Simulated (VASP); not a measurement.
# MgBe2S3 (P4/mmm) in VASP: further runs

Runs on MgBe2S3. Level: PBE. Tasks: single point, relaxation of cell and atoms.

All numbers are computed with VASP 6.6.1; they aren't measurements. Logs are shortened: lines on timing, memory, paths and dates and some standing lists are left out, and cuts for length are marked.

## 1. The cell of the first run

Symmetry: P4/mmm, No. 123, tetragonal system. The conventional cell has a = 4.017 Å, b = 4.017 Å, c = 6.096 Å, α = 90.00°, β = 90.00°, γ = 90.00°. Within 4.1 Å of Mg (site symmetry 4/mmm) lie 8 S at 3.15 Å and 8 Be at 3.65 Å and 4 Mg at 4.02 Å. Within 2.7 Å of Be (site symmetry mmm) lie 6 S at 2.01 to 2.62 Å. S (site symmetry 4mm) has 1 S at 1.69 Å within 2.2 Å. Within 2.2 Å of S (site symmetry 4/mmm) lie 2 S at 1.69 Å and 4 Be at 2.01 Å.

## 2. Single point, PBE

INCAR

```
SYSTEM = MgBe2S3
PREC = Accurate ; ENCUT = 520
EDIFF = 1E-6 ; ISMEAR = 0
SIGMA = 0.1 ; LREAL = .FALSE.
LASPH = .TRUE. ; NELM = 60
ALGO = Normal ; ISIF = 2
LWAVE = .FALSE. ; LCHARG = .TRUE.
GGA = PE ; LELF = .TRUE.
LVHAR = .TRUE. ; NBANDS = 21
```

KPOINTS

```
regular mesh
0
G
  4 4 4
  0 0 0
```

POSCAR

```
MgBe2S3
1.0
    4.0165731500      0.0000000000      0.0000000000
    0.0000000000      4.0165731500      0.0000000000
    0.0000000000      0.0000000000      6.0964910800
Mg Be S
1 2 3
Direct
    0.0000000000      0.0000000000      0.0000000000
    0.5000000000      0.0000000000      0.5000000000
    0.0000000000      0.5000000000      0.5000000000
    0.5000000000      0.5000000000      0.7763906100
    0.5000000000      0.5000000000      0.2236093900
    0.5000000000      0.5000000000      0.5000000000
```

Potentials or basis: VASP PAW PBE potentials, release 64 (Mg, Be, S).

Launch:

```sh
$ cat potpaw_PBE.64/Mg/POTCAR potpaw_PBE.64/Be/POTCAR potpaw_PBE.64/S/POTCAR > POTCAR
$ mpirun -np 1 vasp_std > vasp.out
```

OUTCAR:

```text
SYSTEM = MgBe2S3
   PREC = Accurate
   ENCUT = 520
   EDIFF = 1E-6
   ISMEAR = 0
   LREAL = .FALSE.
   LASPH = .TRUE.
   NELM = 60
   ISIF = 2
   GGA = PE

 ion  position               nearest neighbor table
   1  0.000  0.000  0.000-   4 3.15   5 3.15   4 3.15   5 3.15   4 3.15   5 3.15   4 3.15   5 3.15

   2  0.500  0.000  0.500-   6 2.01   6 2.01
   3  0.000  0.500  0.500-   6 2.01   6 2.01
   4  0.500  0.500  0.776-   6 1.69   5 2.73   1 3.15   1 3.15   1 3.15   1 3.15
   5  0.500  0.500  0.224-   6 1.69   4 2.73   1 3.15   1 3.15   1 3.15   1 3.15
   6  0.500  0.500  0.500-   4 1.69   5 1.69   2 2.01   3 2.01   2 2.01   3 2.01

  LATTYP: Found a simple tetragonal cell.
 ALAT       =     4.0165731500
 C/A-ratio  =     1.5178339476

  Lattice vectors:

 A1 = (   4.0165731500,   0.0000000000,   0.0000000000)
 A2 = (   0.0000000000,   4.0165731500,   0.0000000000)
 A3 = (   0.0000000000,   0.0000000000,   6.0964910800)

Analysis of symmetry for initial positions (statically):
=====================================================================
 Subroutine PRICEL returns:
 Original cell was already a primitive cell.

 Routine SETGRP: Setting up the symmetry group for a
 simple tetragonal supercell.

 Subroutine GETGRP returns: Found 16 space group operations
 (whereof 16 operations were pure point group operations)
 out of a pool of 16 trial point group operations.

The static configuration has the point symmetry D_4h.

Analysis of symmetry for dynamics (positions and initial velocities):
=====================================================================
 Subroutine PRICEL returns:
 Original cell was already a primitive cell.

 Routine SETGRP: Setting up the symmetry group for a
 simple tetragonal supercell.

 Subroutine GETGRP returns: Found 16 space group operations
 (whereof 16 operations were pure point group operations)
 out of a pool of 16 trial point group operations.

The dynamic configuration has the point symmetry D_4h.

 Subroutine INISYM returns: Found 16 space group operations
 (whereof 16 operations are pure point group operations),
 and found     1 'primitive' translations

----------------------------------------------------------------------------------------

                                     Primitive cell

  volume of cell :      98.3538

  direct lattice vectors                    reciprocal lattice vectors
[... 90 lines left out ...]
   EDIFFG = 0.1E-04   stopping-criterion for IOM
   NSW    =      0    number of steps for IOM
   IBRION =     -1    ionic relax: 0-MD 1-quasi-New 2-CG
   NFREE  =      0    steps in history (QN), initial steepest desc. (CG)
   ISIF   =      2    stress and relaxation
   ISYM   =      2    0-nonsym 1-usesym 2-fastsym
   POTIM  = 0.5000    time-step for ionic-motion
   TEBEG  =    0.0;   TEEND  =   0.0 temperature during run
   PSTRESS=    0.0 pullay stress
   NELECT =      24.0000    total number of electrons
   NUPDOWN=      -1.0000    fix difference up-down
   EMIN   =  10.00;   EMAX   =-10.00  energy-range for DOS
   EFERMI =   0.00;   METHOD = LEGACY
   ISMEAR =     0;   SIGMA  =   0.10  broadening in eV -4-tet -1-fermi 0-gaus
   EFERMI_NEDOS =   21; number of points for ismear=-14 and -15
   IALGO  =     38    algorithm
   IMIX   =      4    mixing-type and parameters
     AMIX     =   0.40;   BMIX     =  1.00
     AMIX_MAG =   1.60;   BMIX_MAG =  1.00
  volume/ion in A,a.u.               =      16.39       110.62
  Fermi-wavevector in a.u.,A,eV,Ry     =   1.023014  1.933216 14.239275  1.046557
  Thomas-Fermi vector in A             =   2.156724
   LORBIT       =      0    0 simple, 1 ext, 2 COOP (PROOUT), +10 PAW based schemes
   GGA     = PE    functional components
   LHFCALC =     F    Hartree Fock is set to
   AEXX    =    0.0000 exact exchange contribution
   IVDW    =     0    specifies the selected vdW correction
   LEPSILON=     F    determine dielectric tensor
   LRPA    =     F    only Hartree local field effects (RPA)
 non-spin polarized calculation
 Gauss-broadening in eV      SIGMA  =   0.10
  energy-cutoff  :      520.00
  volume of cell :       98.35
 maximum number of plane-waves:      2679
 NGX is ok and might be reduce to    30
   NGX = 15   NGY = 15   NGZ = 23

 number of electron      24.0000000 magnetization

 Free energy of the ion-electron system (eV)
  ---------------------------------------------------
  ext. energy  EPLUGINS =         0.00000000
  ---------------------------------------------------
  free energy    TOTEN  =       -11.15642203 eV

  energy without entropy =      -11.14525584  energy(sigma->0) =      -11.15083893

 E-fermi :   5.7596     XC(G=0):  -9.4258

 val. band max:        5.7288005726   @ k =   0.2500   0.0000   0.2500
 cond. band min:       5.8905065291   @ k =   0.5000   0.5000   0.5000
 fundamental gap:      0.1617059566
 Fermi energy:         5.7595899392

 k-point     1 :       0.0000    0.0000    0.0000
  band No.  band energies     occupation
      1     -15.1242      2.00000
      2     -11.1128      2.00000
      3      -5.8882      2.00000
      4      -3.5691      2.00000
      5      -3.5691      2.00000
      6      -0.3423      2.00000
[... 421 lines left out ...]
     20      11.7313      0.00000
     21      11.7321      0.00000

------------------------ aborting loop because EDIFF is reached ----------------------------------------

  FORCE on cell =-STRESS in cart. coord.  units (eV):
  Direction    XX          YY          ZZ          XY          YZ          ZX
  --------------------------------------------------------------------------------------
  -------------------------------------------------------------------------------------
  Total       -0.6255836     -0.6255836     61.3680678      0.0000000     -0.0000000      0.0000000
  in kB      -10.1907142    -10.1907142    999.6816666      0.0000000     -0.0000000      0.0000000
  external PRESSURE =     326.4334127 kB  Pullay stress =       0.0000000 kB

 VOLUME and BASIS-vectors are now :
 -----------------------------------------------------------------------------
  energy-cutoff  :      520.00
  volume of cell :       98.35
      direct lattice vectors                 reciprocal lattice vectors
     4.016573150  0.000000000  0.000000000     0.248968452  0.000000000  0.000000000
     0.000000000  4.016573150  0.000000000     0.000000000  0.248968452  0.000000000
     0.000000000  0.000000000  6.096491080     0.000000000  0.000000000  0.164028781

 POSITION                                       TOTAL-FORCE (eV/Angst)
 -----------------------------------------------------------------------------------
      0.00000      0.00000      0.00000        -0.000000      0.000000      0.000000
      2.00829      0.00000      3.04825        -0.000000      0.000000      0.000000
      0.00000      2.00829      3.04825        -0.000000      0.000000      0.000000
      2.00829      2.00829      4.73326        -0.000000     -0.000000     18.282709
      2.00829      2.00829      1.36323         0.000000     -0.000000    -18.282709
      2.00829      2.00829      3.04825        -0.000000      0.000000      0.000000
 -----------------------------------------------------------------------------------
    total drift:                                0.000000      0.000000     -0.000000

  FREE ENERGIE OF THE ION-ELECTRON SYSTEM (eV)
  ---------------------------------------------------
  free  energy   TOTEN  =       -11.1564220277 eV

  energy  without entropy=      -11.1452558403  energy(sigma->0) =      -11.15083893
```

OSZICAR:

```text
N       E                     dE             d eps       ncg     rms          rms(c)
DAV:   1     0.115837258758E+03    0.11584E+03   -0.10210E+04   764   0.964E+02
DAV:   2    -0.247232647396E+01   -0.11831E+03   -0.11294E+03   961   0.178E+02
DAV:   3    -0.128249249425E+02   -0.10353E+02   -0.10191E+02  1016   0.571E+01
DAV:   4    -0.130032998912E+02   -0.17837E+00   -0.17806E+00  1002   0.814E+00
DAV:   5    -0.130063952011E+02   -0.30953E-02   -0.30944E-02   991   0.110E+00    0.405E+01
DAV:   6    -0.111991101610E+02    0.18073E+01   -0.54165E+00   824   0.944E+00    0.243E+01
DAV:   7    -0.111838637970E+02    0.15246E-01   -0.10133E+00   932   0.472E+00    0.453E+00
DAV:   8    -0.111562339080E+02    0.27630E-01   -0.12178E-01   882   0.162E+00    0.933E-01
DAV:   9    -0.111564153868E+02   -0.18148E-03   -0.84196E-03   961   0.502E-01    0.459E-01
DAV:  10    -0.111563987281E+02    0.16659E-04   -0.54433E-04   952   0.123E-01    0.170E-01
DAV:  11    -0.111564231374E+02   -0.24409E-04   -0.12141E-04   990   0.579E-02    0.271E-02
DAV:  12    -0.111564222053E+02    0.93201E-06   -0.15800E-05   918   0.213E-02    0.947E-03
DAV:  13    -0.111564220277E+02    0.17764E-06   -0.21344E-06   736   0.710E-03
   1 F= -.11156422E+02 E0= -.11150839E+02  d E =-.111662E-01
```

Run time: 14 s. Hardware: 1 thread of Intel Xeon 6975P-C (Granite Rapids), shared host; peak memory 0.2 GiB.

Results:

```
Free energy            : -11.1564 eV
Pressure               : 32.6 GPa
Largest force          : 18.283 eV/Å
Band gap on the k mesh : zero (band 12 reaches 6.16 eV, above the bottom of band 13 at 5.31 eV)
```

Forces in eV/Å, atoms in the order of the input:
```
Mg    0.000   0.000   0.000
Be    0.000   0.000   0.000
Be    0.000   0.000   0.000
S     0.000   0.000  18.283
S     0.000   0.000 -18.283
S     0.000   0.000   0.000
```

Caveat: the k points lie up to 0.39 Å⁻¹ apart; forces of over 1 eV/Å act on the atoms, so gaps and moduli don't describe the material at rest.

## 3. Single point, PBE

This run uses another cell than the first one, of 20.85 Å³/atom, 1.272 times its volume.

INCAR

```
PREC = Accurate
ENCUT = 520
EDIFF = 1E-6
ISMEAR = 0
SIGMA = 0.1
LREAL = False
LASPH = True
NELM = 80
ALGO = Normal
ISIF = 2
LWAVE = False
LCHARG = False
GGA = PE
NBANDS = 21
```

KPOINTS

```
regular mesh
0
Gamma
  4 4 4
```

POSCAR

```
MgBe2S3
1.0
    3.8637092479      0.0000000000      0.0000000000
    0.0000000000      3.8637092479      0.0000000000
    0.0000000000      0.0000000000      8.3812427180
Mg Be S
1 2 3
Direct
    0.0000000000      0.0000000000      0.0000000000
    0.5000000000      0.0000000000      0.5000000000
    0.0000000000      0.5000000000      0.5000000000
    0.5000000000      0.5000000000      0.8705305829
    0.5000000000      0.5000000000      0.1294694171
    0.5000000000      0.5000000000      0.5000000000
```

Potentials or basis: VASP PAW PBE potentials, release 64 (Mg, Be, S).

Launch:

```sh
$ cat potpaw_PBE.64/Mg/POTCAR potpaw_PBE.64/Be/POTCAR potpaw_PBE.64/S/POTCAR > POTCAR
$ mpirun -np 1 vasp_std > vasp.out
```

OUTCAR:

```text
PREC = Accurate
   ENCUT = 520
   EDIFF = 1E-6
   ISMEAR = 0
   LREAL = False
   LASPH = True
   NELM = 80
   ISIF = 2
   GGA = PE

 ion  position               nearest neighbor table
   1  0.000  0.000  0.000-   4 2.94   5 2.94   4 2.94   5 2.94   4 2.94   5 2.94   4 2.94   5 2.94

   2  0.500  0.000  0.500-   6 1.93   6 1.93
   3  0.000  0.500  0.500-   6 1.93   6 1.93
   4  0.500  0.500  0.871-   5 2.17   1 2.94   1 2.94   1 2.94   1 2.94
   5  0.500  0.500  0.129-   4 2.17   1 2.94   1 2.94   1 2.94   1 2.94
   6  0.500  0.500  0.500-   2 1.93   3 1.93   2 1.93   3 1.93

  LATTYP: Found a simple tetragonal cell.
 ALAT       =     3.8637092479
 C/A-ratio  =     2.1692219006

  Lattice vectors:

 A1 = (   3.8637092479,   0.0000000000,   0.0000000000)
 A2 = (   0.0000000000,   3.8637092479,   0.0000000000)
 A3 = (   0.0000000000,   0.0000000000,   8.3812427180)

Analysis of symmetry for initial positions (statically):
=====================================================================
 Subroutine PRICEL returns:
 Original cell was already a primitive cell.

 Routine SETGRP: Setting up the symmetry group for a
 simple tetragonal supercell.

 Subroutine GETGRP returns: Found 16 space group operations
 (whereof 16 operations were pure point group operations)
 out of a pool of 16 trial point group operations.

The static configuration has the point symmetry D_4h.

Analysis of symmetry for dynamics (positions and initial velocities):
=====================================================================
 Subroutine PRICEL returns:
 Original cell was already a primitive cell.

 Routine SETGRP: Setting up the symmetry group for a
 simple tetragonal supercell.

 Subroutine GETGRP returns: Found 16 space group operations
[... 121 lines left out ...]
   IALGO  =     38    algorithm
   IMIX   =      4    mixing-type and parameters
     AMIX     =   0.40;   BMIX     =  1.00
     AMIX_MAG =   1.60;   BMIX_MAG =  1.00
  volume/ion in A,a.u.               =      20.85       140.72
  Fermi-wavevector in a.u.,A,eV,Ry     =   0.944147  1.784179 12.128410  0.891413
  Thomas-Fermi vector in A             =   2.071923
   LORBIT       =      0    0 simple, 1 ext, 2 COOP (PROOUT), +10 PAW based schemes
   GGA     = PE    functional components
   LHFCALC =     F    Hartree Fock is set to
   AEXX    =    0.0000 exact exchange contribution
   IVDW    =     0    specifies the selected vdW correction
   LEPSILON=     F    determine dielectric tensor
   LRPA    =     F    only Hartree local field effects (RPA)
 non-spin polarized calculation
 Gauss-broadening in eV      SIGMA  =   0.10
  energy-cutoff  :      520.00
  volume of cell :      125.12
 maximum number of plane-waves:      3388
 NGX is ok and might be reduce to    30
   NGX = 15   NGY = 15   NGZ = 31

 number of electron      23.9999997 magnetization

 Free energy of the ion-electron system (eV)
  ---------------------------------------------------
  ext. energy  EPLUGINS =         0.00000000
  ---------------------------------------------------
  free energy    TOTEN  =       -20.11779053 eV

  energy without entropy =      -20.11144102  energy(sigma->0) =      -20.11461578

 E-fermi :   3.7004     XC(G=0):  -8.4630

 val. band max:        3.6964689419   @ k =   0.5000   0.0000   0.5000
 cond. band min:       4.0177532047   @ k =   0.5000   0.0000   0.2500
 fundamental gap:      0.3212842628
 Fermi energy:         3.7004097334

 k-point     1 :       0.0000    0.0000    0.0000
  band No.  band energies     occupation
      1     -12.5104      2.00000
      2     -11.3805      2.00000
      3      -7.8306      2.00000
      4      -3.8542      2.00000
      5      -3.8542      2.00000
      6      -2.0468      2.00000
[... 421 lines left out ...]
     20      10.0166      0.00000
     21      10.0166      0.00000

------------------------ aborting loop because EDIFF is reached ----------------------------------------

  FORCE on cell =-STRESS in cart. coord.  units (eV):
  Direction    XX          YY          ZZ          XY          YZ          ZX
  --------------------------------------------------------------------------------------
  -------------------------------------------------------------------------------------
  Total       -0.0712339     -0.0712339     -0.0627628      0.0000000      0.0000000      0.0000000
  in kB       -0.9121790     -0.9121790     -0.8037025      0.0000000      0.0000000      0.0000000
  external PRESSURE =      -0.8760202 kB  Pullay stress =       0.0000000 kB

 VOLUME and BASIS-vectors are now :
 -----------------------------------------------------------------------------
  energy-cutoff  :      520.00
  volume of cell :      125.12
      direct lattice vectors                 reciprocal lattice vectors
     3.863709248  0.000000000  0.000000000     0.258818647  0.000000000  0.000000000
     0.000000000  3.863709248  0.000000000     0.000000000  0.258818647  0.000000000
     0.000000000  0.000000000  8.381242718     0.000000000  0.000000000  0.119314048

 POSITION                                       TOTAL-FORCE (eV/Angst)
 -----------------------------------------------------------------------------------
      0.00000      0.00000      0.00000         0.000000      0.000000     -0.000000
      1.93185      0.00000      4.19062         0.000000      0.000000     -0.000000
      0.00000      1.93185      4.19062         0.000000      0.000000     -0.000000
      1.93185      1.93185      7.29613         0.000000     -0.000000      0.079324
      1.93185      1.93185      1.08511         0.000000      0.000000     -0.079324
      1.93185      1.93185      4.19062         0.000000      0.000000     -0.000000
 -----------------------------------------------------------------------------------
    total drift:                                0.000000      0.000000      0.000000

  FREE ENERGIE OF THE ION-ELECTRON SYSTEM (eV)
  ---------------------------------------------------
  free  energy   TOTEN  =       -20.1177905311 eV

  energy  without entropy=      -20.1114410227  energy(sigma->0) =      -20.11461578
```

stdout:

```text
POSCAR found type information on POSCAR MgBeS
 POSCAR found :  3 types and       6 ions
 scaLAPACK will be used
 LDA part: xc-table for (Slater+PW92), standard interpolation
 POSCAR, INCAR and KPOINTS ok, starting setup
 FFT: planning ... GRIDC
 FFT: planning ... GRID_SOFT
 FFT: planning ... GRID
 WAVECAR not read
 entering main loop
```

It took 18 s on 1 thread of Intel Xeon 6975P-C (Granite Rapids), shared host; peak memory 0.24 GiB.

Results:

```
Free energy            : -20.1178 eV
Pressure               : -0.1 GPa
Largest force          : 0.079 eV/Å
Band gap on the k mesh : zero (band 12 reaches 4.38 eV, above the bottom of band 13 at 3.17 eV)
```

Forces on the atoms (eV/Å):
```
Mg   0.000  0.000  0.000
Be   0.000  0.000  0.000
Be   0.000  0.000  0.000
S    0.000  0.000  0.079
S    0.000  0.000 -0.079
S    0.000  0.000  0.000
```

Caveat: the k points lie up to 0.41 Å⁻¹ apart.

(Continued in part 2 of 2.)

The «fundamental gap» in VASP's log is the distance between the sampled levels on either side of the Fermi energy, which even a metal has on a finite mesh.
